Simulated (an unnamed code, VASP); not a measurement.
# CdF2: VASP beside the unnamed code, part 2 of 3

Aim: how closely do two programs agree when they are given the same cell, functional and k mesh? The cell is taken from a series of runs on this material, whose earlier steps may have relaxed, scaled, displaced or heated it; both programs get it as it stands.

VASP 6.6.1 and the unnamed code.

So far: The starting structure; VASP: zone-centre phonons, PBE, pair 1.

## Step 3: unnamed code: zone-centre phonons, PBE, pair 1

Level of this step: the unnamed code beside VASP: Kohn-Sham DFT, plane waves, PBE (unnamed code).

The unnamed code runs on its PAW soft_1 files.

The same cell, functional and mesh now go to the unnamed code, which takes its cutoff from its data sets.

Contents of input.yaml:

```yaml
crystal:
  lattice:
    - [3.5537328323, 0.0, 0.0]
    - [-1.7768664162, 3.2315040566, 0.0]
    - [0.0, 0.0, 27.6]
  atoms:
    - { symbol: Cd, position: [0.0, 0.0, 0.3623188406] }
    - { symbol: F, position: [0.3339190031, 0.6678380061, 0.3964019274] }
    - { symbol: F, position: [0.6660809969, 0.3321619939, 0.3282357538] }
  periodic: [true, true, false]
kpoints:
  mp_grid: { grid: [9, 9, 1] }
hamiltonian:
  xc: pbe
  pseudopotentials: { kind: paw, paw: { folder: soft_1 } }
scf:
  occupations: { method: fixed }
output:
  eigenvalues: true
phonons:
  method: dfpt
```

Run with:

```console
$ dft run input.yaml --threads 4 --pin off --max-ram 16384MiB --backend cpu --events-out ev --progress --plain --runs-dir out
```

Numbers of over 12 decimals in the logs are rounded to 6 here.

Output:

```text
Warning: crystal.symmetry: narrowed to the stabiliser of the run's FFT grids — unitary ops 4 → 2. A phonons.method: dfpt run fills in the rows of the dynamical matrix that it does not solve by its symmetry operations, which is exact only for operations that map its FFT grids onto themselves: filled in by any other, the frequencies could depend on the order in which like atoms are typed, or, by more than the grids' own error, on where the crystal sits among the grids' points. Excluded: 2 operations. The run can therefore solve more perturbations, solve them on more k-points, or both, and cost more. [rest of the remark cut]
Engine: dft, aarch64-unknown-linux-gnu
Pseudopotentials: kind: paw
Pseudopotential: Cd, paw, valence charge 20, recommended cutoff 420 eV (normal), soft_1/Cd.paw
Pseudopotential: F, paw, valence charge 7, recommended cutoff 420 eV (normal), soft_1/F.paw
Functional definition: PBE
  parameter kappa = 0.804
  parameter beta = 0.066725
  exchange = pbe_x(kappa = kappa, mu = beta*pi^2/3)
  correlation = pbe_c(beta = beta)
Crystal: 3 atoms, lattice volume = 316.956 Å³
Basis set: ecut = 420 eV, 6155 PW (Γ), exchange–correlation on 60×60×384 points (8 copies of the dense FFT grid, shifted against one another)
Bands: 21, of which v1, the nominal top of the filled ones, is band 17 counted from 1 (16 counted from 0)
Symmetry: 4 space group operations
k-points: 25 of 81 (irreducible under 2 space group operations, time reversal used)
Non-local potential: Cd, projectors of the file, l = 0: 3, l = 1: 2, l = 2: 2, l = 3: 1
Non-local potential: F, projectors of the file, l = 0: 2, l = 1: 2, l = 2: 1
PAW form: soft (Blöchl's): semilocal exchange-correlation on the pseudo side does not see the compensation charge
PAW one-centre angular grid: Cd, 590 points (default); XC on 64 Gauss nodes
PAW one-centre angular grid: F, 110 points (default); XC on 64 Gauss nodes
Initial density: superposition of atomic densities (neutral atoms: chi_scale 0, normalization atom)
Initial wavefunctions: pseudopotential atomic-orbital guess
Functional: x = pbe(κ = 0.804, μ = 0.219515), c = pbe(β = 0.066725)
SCF iter   1: F=—  HF=-9873.955540 eV  |F-HF|=—  |Δ(HF+E_count)|=         —  Δρ=4.47e-2  dr2=6.38e0  ethr=3.10e-3  ⟨swp⟩=6.2  Hψ=2411  notcnv=0  defer=36
preconditioner: auto → none  [insulator: Δε(μ)=4.730 eV  Ē_g=14.965 eV  n_scr=16 (ndim 8)  ℏωp=10.6 eV  f_vac=0.828  ε∞_Penn≈1.5]
SCF iter   2: F=—  HF=-9872.585929 eV  |F-HF|=—  |Δ(HF+E_count)|=    1.37e0  Δρ=3.72e-2  dr2=2.14e0  ethr=3.10e-3  ⟨swp⟩=4.2  Hψ=1399  notcnv=0  defer=50
SCF iter   3: F=—  HF=-9872.023309 eV  |F-HF|=—  |Δ(HF+E_count)|=   5.63e-1  Δρ=6.73e-3  dr2=1.08e-1  ethr=3.10e-3  ⟨swp⟩=3.0  Hψ=1277  notcnv=0  defer=46
SCF iter   4: F=—  HF=-9872.002005 eV  |F-HF|=—  |Δ(HF+E_count)|=   2.13e-2  Δρ=1.68e-3  dr2=6.76e-3  ethr=3.18e-4  ⟨swp⟩=4.0  Hψ=1292  notcnv=0  defer=49
SCF iter   5: F=—  HF=-9872.000339 eV  |F-HF|=—  |Δ(HF+E_count)|=   1.67e-3  Δρ=2.52e-4  dr2=1.06e-4  ethr=1.99e-5  ⟨swp⟩=3.0  Hψ=1054  notcnv=0  defer=49
SCF iter   6: F=—  HF=-9872.000357 eV  |F-HF|=—  |Δ(HF+E_count)|=   1.76e-5  Δρ=1.31e-4  dr2=4.24e-5  ethr=3.11e-7  ⟨swp⟩=3.2  Hψ=1229  notcnv=0  defer=50
SCF iter   7: F=—  HF=-9872.000348 eV  |F-HF|=—  |Δ(HF+E_count)|=   8.77e-6  Δρ=4.54e-5  dr2=5.44e-6  ethr=1.25e-7  ⟨swp⟩=2.8  Hψ=935  notcnv=0  defer=50
SCF iter   8: F=—  HF=-9872.000352 eV  |F-HF|=—  |Δ(HF+E_count)|=   4.53e-6  Δρ=6.74e-6  dr2=9.04e-8  ethr=1.60e-8  ⟨swp⟩=2.4  Hψ=977  notcnv=0  defer=46
SCF iter   9: F=—  HF=-9872.000346 eV  |F-HF|=—  |Δ(HF+E_count)|=   5.95e-6  Δρ=5.41e-7  dr2=6.27e-10  ethr=2.66e-10  ⟨swp⟩=3.0  Hψ=1106  notcnv=0  defer=46
SCF iter  10: F=-9872.000346 eV  HF=-9872.000346 eV  |F-HF|=1.27e-11  |Δ(HF+E_count)|=  4.31e-10  Δρ=2.14e-7  dr2=8.78e-11  ethr=1.00e-12  ⟨swp⟩=19.4  Hψ=4973  notcnv=0
SCF 1 converged in 10 iterations: F = -9872.000346 eV  dr2 = 8.78e-11
  greatest PAW one-centre occupation: 1.000 electrons in one spin orbital (limit 2), on the Cd atom at site 0 (counted from 0), in its partial waves of l = 1
DFPT response loops at Γ: preconditioner auto → none (the input reference at scf.mixing.eps_inf says where Resta's filter doesn't serve); β = 0.50; Broyden in place of MSR1
SCF converged after 10 iterations
Free energy (F): -9872.000346 eV
Harris-Foulkes:  -9872.000346 eV  (|F-HF|=1.27e-11)
Internal energy: -9872.000346 eV  (E = F + TS)
E sigma→0 (E₀):  -9872.000346 eV
Fermi energy:    -8.565378 eV
--- Per-component energies (eV) ---
  E_band       = -988.985613
  E_kinetic    = 833.039442
  E_local      = -59442.869329  (includes V_loc(G=0)·N_el)
  E_nonlocal   = 297.730590
  E_hartree    = 29210.562468
  E_xc         = -308.671798
  E_vxc        = -390.950836  (∫ρ·V_xc dr)
  E_paw        = -4511.672329  (= ΣΔE_a)
  E_vpaw       = -707.061165  (= ΣTr[D̂ρ^β])
  E_aug_tail   = 0.001785  (compensation charges beyond the density's cutoff)
  E_ewald      = 24049.878826
  E_smearing   = -0.000000  (= −TS)
  E_closure    = -0.000000  (closes the sum)
  Σ components = -9872.000346   (vs F -9872.000346, Δ=0.00e0)
--- Band table (eV; the first three rows and the last of 25) ---
  k-point 0: bands = [... 13 lower, -9.6954, -9.3351, -8.7495, -8.6269, -4.8698, -1.5009 (-1.5009°), -0.0789, 0.2196]
  k-point 1: bands = [... 13 lower, -9.6931, -9.2864, -8.8773, -8.6314, -4.5578, -1.3002 (-1.3002°), 0.0869, 0.4020]
  k-point 2: bands = [... 13 lower, -9.8600, -9.2100, -9.1101, -8.6241, -3.7516, -0.7487 (-0.7487°), 0.5732, 0.9420]
  k-point 24: bands = [... 13 lower, -10.1863, -9.4124, -8.9225, -8.8727, -2.0391, 0.6695 (0.6695°), 1.5832, 2.4516]
  ° read free of the cell's end (the report's vacuum.weakly_bound_levels)
--- Phonons (Γ-DFPT): 9 representative perturbations + reference, on 25 of 81 k-points (Σ response iterations 36) ---
  ASR residual: 3.148e-4 → 0.000e0 eV/Å²; symmetrization residual: 9.294e-6 eV/Å²
  The last average, over the group as it would stand without the narrowing to the FFT grids, took up to 4.546e-6 eV/Å² of the zone centre's force constants
  ASR residual per site (eV/Å²): 2.19e-5 3.15e-4 3.14e-4
  Γ frequencies (cm⁻¹): 0.00 0.00 0.00 207.96 216.46 231.07 252.40 274.36 291.95
  non-analytic LO–TO correction: not included (Born effective charges unavailable; polar crystals: no LO–TO splitting at Γ)
```

Run time: 34 s. Hardware: 4 threads of Arm Neoverse V2, shared host; peak memory 1 GiB.

Reading the cycles: dr2 is the Hartree energy of the density residual (eV), the measure of convergence; HF is the Harris–Foulkes estimate of the energy, which meets the free energy F at convergence.

## Step 4: Side by side

Known differences besides the potentials themselves: fixed occupations in the unnamed code, narrow Gaussian smearing in VASP; the unnamed code cuts the interaction across the vacuum, VASP repeats the sheet with a dipole correction (LDIPOL); the data sets hold 34 valence electrons in the unnamed code (on its PAW soft_1 files) and 26 in VASP; the cutoff is 420 eV in the unnamed code and 600 eV in VASP. Total energies have different zeros and are not compared.

Both answers:

```csv
quantity,unnamed code,VASP,difference
frequency 1 of the sorted lists (cm⁻¹),0.0,-85.7,+85.7
```

That frequency is where the two lists differ most. Here are all the zone-centre modes by rising frequency (cm⁻¹; imaginary ones negative). Three are rigid translations and should lie at zero:

```csv
program,modes
unnamed code,"0.0, 0.0, 0.0, 208.0, 216.5, 231.1, 252.4, 274.4, 291.9"
VASP,"-85.7, -0.7, -0.1, 224.7, 226.0, 241.0, 266.5, 279.5, 366.3"
```

Not compared: the zone-centre modes one by one (VASP has an acoustic mode far from zero). Where the cell holds vacuum, a pressure given here is an average over it and none of the material.

## Step 5: VASP: zone-centre phonons, PBE, pair 2

Second derivatives magnify differences that forces hide, and they need a tight electronic threshold.

Contents of INCAR:

```
SYSTEM = CdF2
PREC = Accurate
ENCUT = 600
EDIFF = 1E-08
NELM = 120
ISMEAR = 0
SIGMA = 0.01
LREAL = .FALSE.
ALGO = Normal
GGA = PE
NBANDS = 19
LORBIT = 11
LWAVE = .FALSE.
LCHARG = .FALSE.
ISIF = 2
LDIPOL = .TRUE.
IDIPOL = 3
DIPOL = 0.5 0.5 0.362
LVHAR = .TRUE.
IBRION = 8
LASPH = .TRUE.
GGA_COMPAT = .FALSE.
EFERMI = MIDGAP
NELMDL = -8
KPAR = 2
```

Contents of POSCAR:

```
CdF2
1.0
    3.6603448173      0.0000000000      0.0000000000
   -1.8301724087      3.1699515984      0.0000000000
    0.0000000000      0.0000000000     27.6000000000
Cd F
1 2
Direct
    0.0000000000      0.0000000000      0.3623188406
    0.3333333333      0.6666666667      0.3959252212
    0.6666666667      0.3333333333      0.3287124600
```

Contents of KPOINTS:

```
Automatic mesh
0
Gamma
9 9 1
0 0 0
```

The projector-augmented-wave data sets are Cd and F (PBE family, release 64).

Run with:

```console
$ mpirun -np 2 vasp_std
```

Output:

```text
[... set-up lines as in an earlier step ...]
 entering main loop
       N       E                     dE             d eps       ncg     rms          rms(c)
DAV:   1     0.272732889171E+03    0.27273E+03   -0.10235E+04   464   0.112E+03
DAV:   2     0.226197308262E+02   -0.25011E+03   -0.24096E+03   668   0.267E+02
DAV:   3    -0.121157816724E+02   -0.34736E+02   -0.34663E+02   513   0.119E+02
DAV:   4    -0.126628070707E+02   -0.54703E+00   -0.54672E+00   533   0.174E+01
[...]
DAV:  28    -0.106545446887E+02   -0.10374E-07    0.12639E-10   435   0.523E-05    0.119E-05
DAV:  29    -0.106545446992E+02   -0.10452E-07    0.13285E-10   405   0.329E-05    0.534E-06
DAV:  30    -0.106545447031E+02   -0.39281E-08    0.16177E-10   413   0.156E-05
   1 F= -.10654545E+02 E0= -.10654545E+02  d E =0.000000E+00
 Linear response reoptimize wavefunctions to high precision
DAV:   1    -0.106545447035E+02   -0.36471E-09    0.17646E-10   392   0.117E-05
DAV:   2    -0.106545447035E+02    0.54570E-11    0.18043E-10   422   0.183E-06
 Linear response DOF=           4
 Linear response progress:
[...]
RMM:  10    -0.531266002860E+00   -0.80417E-07   -0.37472E-08  2740   0.535E-05    0.263E-06
RMM:  11    -0.531265989309E+00    0.13551E-07   -0.12932E-08  2785   0.153E-05    0.160E-06
RMM:  12    -0.531265996167E+00   -0.68576E-08    0.16222E-09  2625   0.133E-05    0.346E-07
 first order change of Fermi-energy  -0.97732E-04
 force on displaced ion       2 direction 1 :  -3.407  -0.000  -0.000
 Linear response progress:
  Degree of freedom:   4/  4
       N       E                     dE             d eps       ncg     rms          rms(c)
RMM:   1    -0.566417659581E+00   -0.56642E+00    0.49862E-01   974   0.457E+00
RMM:   2    -0.549178244417E+00    0.17239E-01   -0.95475E-03   820   0.699E-01    0.159E-01
RMM:   3    -0.549895751602E+00   -0.71751E-03   -0.10629E-03   788   0.185E-01    0.839E-02
RMM:   4    -0.550367521486E+00   -0.47177E-03   -0.15516E-04   822   0.797E-02    0.379E-02
[...]
RMM:  21    -0.550857886609E+00   -0.25020E-07   -0.17697E-08   786   0.187E-05    0.474E-07
RMM:  22    -0.550857919898E+00   -0.33289E-07   -0.20059E-08   799   0.185E-05    0.235E-07
RMM:  23    -0.550857928321E+00   -0.84229E-08   -0.16239E-08   742   0.168E-05    0.157E-07
 first order change of Fermi-energy  -0.18784E+01
 force on displaced ion       2 direction 3 :  -0.000   0.000  -6.738
 Linear response finished
```

OUTCAR, selected parts (step 5):

```text
  Total       -1.0327958     -1.0327958     -0.0250960      0.0000000      0.0000000     -0.0000000
  in kB       -5.1670343     -5.1670343     -0.1255541      0.0000000      0.0000000     -0.0000000
  external PRESSURE =      -3.4865409 kB  Pullay stress =       0.0000000 kB

 POSITION                                       TOTAL-FORCE (eV/Angst)
 -----------------------------------------------------------------------------------
      0.00000      0.00000     10.00000         0.000000     -0.000000     -0.000000
     -0.00000      2.11330     10.92754         0.000000     -0.000000      0.050374
      1.83017      1.05665      9.07246        -0.000000      0.000000     -0.050374
 -----------------------------------------------------------------------------------
    total drift:                                0.000000      0.000000     -0.000174

[... 2 further parts left out ...]
```

## Step 6: unnamed code: zone-centre phonons, PBE, pair 2

The same cell, functional and mesh now go to the unnamed code, which takes its cutoff from its data sets.

The cell is taken from a series of runs on this material, whose earlier steps may have relaxed, scaled, displaced or heated it; both programs get it as it stands.

input.yaml, the sections that differ from step 3:

```yaml
crystal:
  lattice:
    - [3.6603448173, 0.0, 0.0]
    - [-1.8301724087, 3.1699515984, 0.0]
    - [0.0, 0.0, 27.6]
  atoms:
    - { symbol: Cd, position: [0.0, 0.0, 0.3623188406] }
    - { symbol: F, position: [0.3333333333, 0.6666666667, 0.3959252212] }
    - { symbol: F, position: [0.6666666667, 0.3333333333, 0.32871246] }
  periodic: [true, true, false]
# kpoints, hamiltonian, scf, output, phonons: as in step 3
```

Run with:

```console
$ dft run input.yaml --threads 4 --pin off --max-ram 16384MiB --backend cpu --events-out ev --progress --plain --runs-dir out
```

Output:

```text
[...]
Crystal: 3 atoms, lattice volume = 320.246 Å³
Basis set: ecut = 420 eV, 6213 PW (Γ), exchange–correlation on 50×50×384 points (8 copies of the dense FFT grid, shifted against one another)
Bands: 21, of which v1, the nominal top of the filled ones, is band 17 counted from 1 (16 counted from 0)
Symmetry: 12 space group operations
[...]
k-point 24: bands = [... 13 lower, -10.0823, -9.4167, -8.9133, -8.7626, -2.1395, 0.5621 (0.5621°), 1.5939, 2.3987]
  ° read free of the cell's end (the report's vacuum.weakly_bound_levels)
[...]
ASR residual: 1.341e-4 → 0.000e0 eV/Å²; symmetrization residual: 1.460e-5 eV/Å²
[...]
ASR residual per site (eV/Å²): 9.10e-5 1.32e-4 1.34e-4
  Γ frequencies (cm⁻¹): 0.00 0.00 0.00 223.16 223.16 228.77 228.77 269.68 282.16
[...]
[key lines of the parts left out:]
SCF converged after 10 iterations
Free energy (F): -9871.999387 eV
Fermi energy:    -8.604969 eV
```

Wall time 27 s (4 threads of Arm Neoverse V2, shared host); peak memory 0.98 GiB.

## Step 7: Differences

What differs besides the data sets and the points named for the pairs above, as far as they apply: the data sets hold 34 valence electrons in the unnamed code (on its PAW soft_1 files) and 26 in VASP. Total energies have different zeros and are not compared.

Compared:

```csv
quantity,unnamed code,VASP,difference
frequency 1 of the sorted lists (cm⁻¹),0.0,-85.1,+85.1
```

That frequency is where the two lists differ most. Here are all the zone-centre modes by rising frequency (cm⁻¹; imaginary ones negative). Three are rigid translations and should lie at zero:

```csv
program,modes
unnamed code,"0.0, 0.0, 0.0, 223.2, 223.2, 228.8, 228.8, 269.7, 282.2"
VASP,"-85.1, -0.5, -0.5, 231.7, 231.7, 242.6, 242.6, 274.6, 359.1"
```

Not compared: the zone-centre modes one by one (VASP has an acoustic mode far from zero). Where the cell holds vacuum, a pressure given here is an average over it and none of the material.

## Correction: the dipole correction in a response run

The input of VASP's phonon run in step 5 combines linear response (IBRION = 8) with the dipole correction (LDIPOL). VASP doesn't warn of that, but in this version the combination can spoil the modes that move atoms along the normal. The modes show it: a free slab can be moved in any direction at no cost, so three of them must be zero, yet only two lie within 10 cm⁻¹ of zero.

The rerun leaves the dipole correction out. Changes to INCAR:

```diff
-LDIPOL = .TRUE.
-IDIPOL = 3
-DIPOL = 0.5 0.5 0.362
-LVHAR = .TRUE.
```

VASP rounds the bands to 20 for these ranks. The runs of the test:

| run | LDIPOL |
| --- | --- |
| first run | on |
| rerun | off |
| finite displacements | on |

The modes in cm⁻¹, with imaginary ones negative and each column sorted, so that a row need not be the same vibration throughout:

| no. | first run | rerun | finite displacements | unnamed code, unchanged |
| --- | --- | --- | --- | --- |
| 1 | -85.1 | -0.6 | -0.3 | 0.0 |
| 2 | -0.5 | -0.5 | -0.3 | 0.0 |
| 3 | -0.5 | -0.5 | -0.2 | 0.0 |
| 4 | 231.7 | 231.7 | 232.6 | 223.2 |
| 5 | 231.7 | 231.7 | 232.6 | 223.2 |
| 6 | 242.6 | 242.6 | 242.8 | 228.8 |
| 7 | 242.6 | 242.6 | 242.8 | 228.8 |
| 8 | 274.6 | 273.8 | 272.7 | 269.7 |
| 9 | 359.1 | 279.9 | 285.3 | 282.2 |

Finite displacements (IBRION = 6) are an independent check, and do work with the dipole correction. Row by row, the rerun and that check differ by at most 5.4 cm⁻¹. The first run was on 2 MPI ranks of Intel Xeon Platinum 8259CL at 2.50GHz (Skylake/Cascade Lake), shared host. The new runs used another build of VASP 6.6.1, on 8 MPI ranks of AMD EPYC (Zen 3) in a virtual machine, shared host.

Other runs of this study shared this setting, and were rerun too (modes are numbered from the lowest):

| run | quantity | first | rerun |
| --- | --- | --- | --- |
| PBE phonon run, first cell vector 3.554 Å | mode 1 (cm⁻¹) | -85.7 | -0.7 |
|  | mode 9 (cm⁻¹) | 366.3 | 292.0 |

Row by row, the first run and the rerun differ most at no. 1 (-85.1 against -0.6 cm⁻¹) and no. 9 (359.1 against 279.9 cm⁻¹). Row by row, the rerun and the unnamed code differ most at no. 4 (231.7 against 223.2 cm⁻¹), no. 6 (242.6 against 228.8 cm⁻¹) and no. 7 (242.6 against 228.8 cm⁻¹). The new values replace the first ones. The other numbers above are still those of the first settings.

(Continued in part 3 of 3.)

[Lines on the potential files, build, host, timing and source positions are cut from VASP's logs without a mark.]

[Logs are printed without paths, hosts, clocks, repeated set-up lines and the standing remarks that a program may print on its own settings, such as how far it seeks lower states.]

[Hosts, paths, dates, database ids (printed as entryN), source tags and the programs' standing remarks are cut or masked in the printed files.]

[VASP runs that did not converge can be left out without a line of their own.]
